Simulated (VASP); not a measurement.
Co:

```
Co
1.0
     2.46000    0.00000    0.00000
    -1.23000    2.13042    0.00000
     0.00000    0.00000    3.97000
Co
2
Direct
  0.33333 0.66667 0.25000
  0.66667 0.33333 0.75000
```

```yaml
Program: VASP 6.6.1
Task: relaxation of cell and atoms
Functional: PBE
Potentials_or_basis: VASP PAW PBE potentials, recommended
Cutoff: 230 eV
k_mesh: 20 × 20 × 10
Occupations: methfessel-paxton, width 0.1 eV
Spin: collinear spin, ferromagnetic start
Starting_moments: "[1.8, 1.8] μB"
```

At the start: pressure -26.4 GPa; volume 10.40 Å³/atom.

How do energy, volume and symmetry change on relaxing?

After 4 steps the energy has fallen by 46.4 meV/atom and the volume is 9.85 Å³/atom (-5.3 %); space group P6_3/mmc (No. 194).

The path:
| step | energy change (eV) | largest force (eV/Å) | pressure (GPa) | volume (Å³) |
| --- | --- | --- | --- | --- |
| 1 | 0.0000 | 0.0000 | -26.40 | 20.81 |
| 2 | 1.1401 | 0.0000 | 117.59 | 16.06 |
| 3 | -0.0921 | 0.0000 | -2.39 | 19.79 |
| 4 | -0.0928 | 0.0000 | 0.04 | 19.70 |

Final structure:
```
Co
1.0
     2.41552    0.00000    0.00000
    -1.20776    2.09190    0.00000
     0.00000    0.00000    3.89811
Co
2
Direct
  0.33333 0.66667 0.25000
  0.66667 0.33333 0.75000
```

Time and hardware: the PBE cell relaxation behind this (2 atoms in its input) took 91 s on one MPI rank of Intel Xeon Platinum 8375C (Ice Lake). Launch command: `mpirun -np 1 vasp_std > vasp.out`. The host was shared with other jobs.

A closer look at the VASP input:

A setting needs another look in the VASP run above. ENCUT = 230 eV lies below the default cutoff (ENMAX) of the Co potential. An incomplete basis shows most in the stress, where it acts as a false pressure (Pulay stress), and so also in a relaxed cell. The usual choice for stresses is about 1.3 times the largest ENMAX.

So the calculation was run again with this line in the INCAR, all else as before:

```
ENCUT = 360
```

|  | first run | second run |
| --- | --- | --- |
| relaxed volume per atom (Å³) | 9.85 | 10.79 |
| relaxed length of the first cell vector (Å) | 2.416 | 2.490 |
| relaxed length of the third cell vector (Å) | 3.898 | 4.020 |
| size of the cell's net moment (μB) | 3.08 | 3.19 |

With the change the relaxed volume per atom grows by 0.94 Å³ (9.5 %) and the net moment rises by 0.11 μB. As far as this setting goes, the second run's values are the better ones. The other settings and the input cell are as before, and weren't tested.

Both runs used VASP 6.6.1, the later one in a build with local bug fixes that don't change this comparison. The second took 126 s on one core of an Intel Xeon 6975P-C, on a shared host.
